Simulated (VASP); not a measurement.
Here is a VASP 6.6.1 calculation.

The input INCAR:

```
PREC = Accurate ; ENCUT = 600
EDIFF = 1E-7 ; ISMEAR = -1
SIGMA = 0.02 ; LREAL = F
LASPH = T ; NELM = 80
ALGO = Normal ; ISIF = 3
LWAVE = F ; LCHARG = F
LDIPOL = T ; IDIPOL = 3
DIPOL = 0.5 0.5 0.500 ; GGA = PE
IBRION = 2 ; NSW = 80
EDIFFG = -0.005
```

Contents of KPOINTS:

```
Automatic mesh
0
Gamma
  12 12 1
```

POSCAR

```
RuBrCl
1.0
    3.7872564400      0.0000000000      0.0000000000
   -1.8936282200      3.2798602877      0.0000000000
    0.0000000000      0.0000000000     18.0000000000
Ru Cl Br
1 1 1
Direct
    0.0000000000      0.0000000000      0.5000000000
    0.3333333333      0.6666666667      0.5854947952
    0.6666666667      0.3333333333      0.4145052048
```

Potentials or basis: VASP PAW PBE potentials, release 64 (Ru_pv, Cl, Br).

The run is started by

```bash
$ cat potpaw_PBE.64/Ru_pv/POTCAR potpaw_PBE.64/Cl/POTCAR potpaw_PBE.64/Br/POTCAR > POTCAR
$ mpirun -np 1 vasp_std > vasp.out
```

**Question.** Predict the space group after relaxing (to 0.1 Å).

**Answer.** P3m1 (No. 156).

**Question.** What does it give for the relaxed cell?

**Answer.** a = 3.696 Å, b = 3.696 Å, c = 16.006 Å, α = 90.00°, β = 90.00°, γ = 120.00°.

**Question.** What does it give for the band gap on the k mesh?

**Answer.** 1.14 eV.

The path:
| step | energy change (eV) | largest force (eV/Å) | pressure (GPa) | volume (Å³) |
| --- | --- | --- | --- | --- |
| 1 | 0.0000 | 2.0036 | -3.45 | 223.59 |
| 2 | -0.5508 | 0.7681 | 2.82 | 175.56 |
| 3 | -0.6465 | 0.4320 | 0.26 | 186.78 |
| 4 | -0.6466 | 0.3902 | 0.39 | 186.09 |
| 5 | -0.6935 | 0.2612 | 0.22 | 187.73 |
| 6 | -0.7151 | 0.1569 | -0.02 | 189.73 |
| 7 | -0.7152 | 0.1580 | -0.01 | 189.64 |
| 8 | -0.7167 | 0.0534 | -0.03 | 189.62 |
| 9 | -0.7168 | 0.0091 | -0.04 | 189.62 |
| 10 | -0.7168 | 0.0267 | 0.06 | 188.98 |
| 11 | -0.7169 | 0.0065 | 0.00 | 189.35 |
| 12 | -0.7169 | 0.0063 | 0.00 | 189.36 |
| 13 | -0.7169 | 0.0023 | -0.02 | 189.49 |
| 14 | -0.7169 | 0.0056 | 0.00 | 189.37 |
| 15 | -0.7169 | 0.0060 | -0.01 | 189.37 |
| 16 | -0.7169 | 0.0037 | 0.00 | 189.33 |

Caveat: the volume moved by over 15 % at a fixed basis, so the end points are rough.

The PBE cell relaxation behind this (3 atoms in its input) needed 25 min on one MPI rank of virtual AMD Turin. The host was shared with other jobs, which can slow a run.

Refining the calculation:

There is a fault in the input of the VASP run above. ISIF = 3 relaxes the whole cell, including the vector across the vacuum. That length has no physical value to relax to, so the relaxed volume means nothing, and if the vacuum shrinks the periodic images begin to interact. Only the in-plane vectors should relax.

So the calculation was run again with this line in the INCAR, all else as before:

```
LATTICE_CONSTRAINTS = .TRUE. .TRUE. .FALSE.
```

|  | first run | second run |
| --- | --- | --- |
| length of the vector across the vacuum (Å) | 16.006 | 18.000 |
| relaxed length of the first cell vector (Å) | 3.696 | 3.695 |
| relaxed length of the second cell vector (Å) | 3.696 | 3.695 |
| gap on the k mesh (eV) | 1.14 | 1.14 |

The first run's third vector and volume are artefacts of the relaxation. The in-plane vectors agree to 0.002 Å, so those stand.

Both runs used VASP 6.6.1, the later one in a build with local bug fixes that don't change this comparison. The second took 14 min on one core of an Intel Xeon Platinum 8375C, on a shared host.
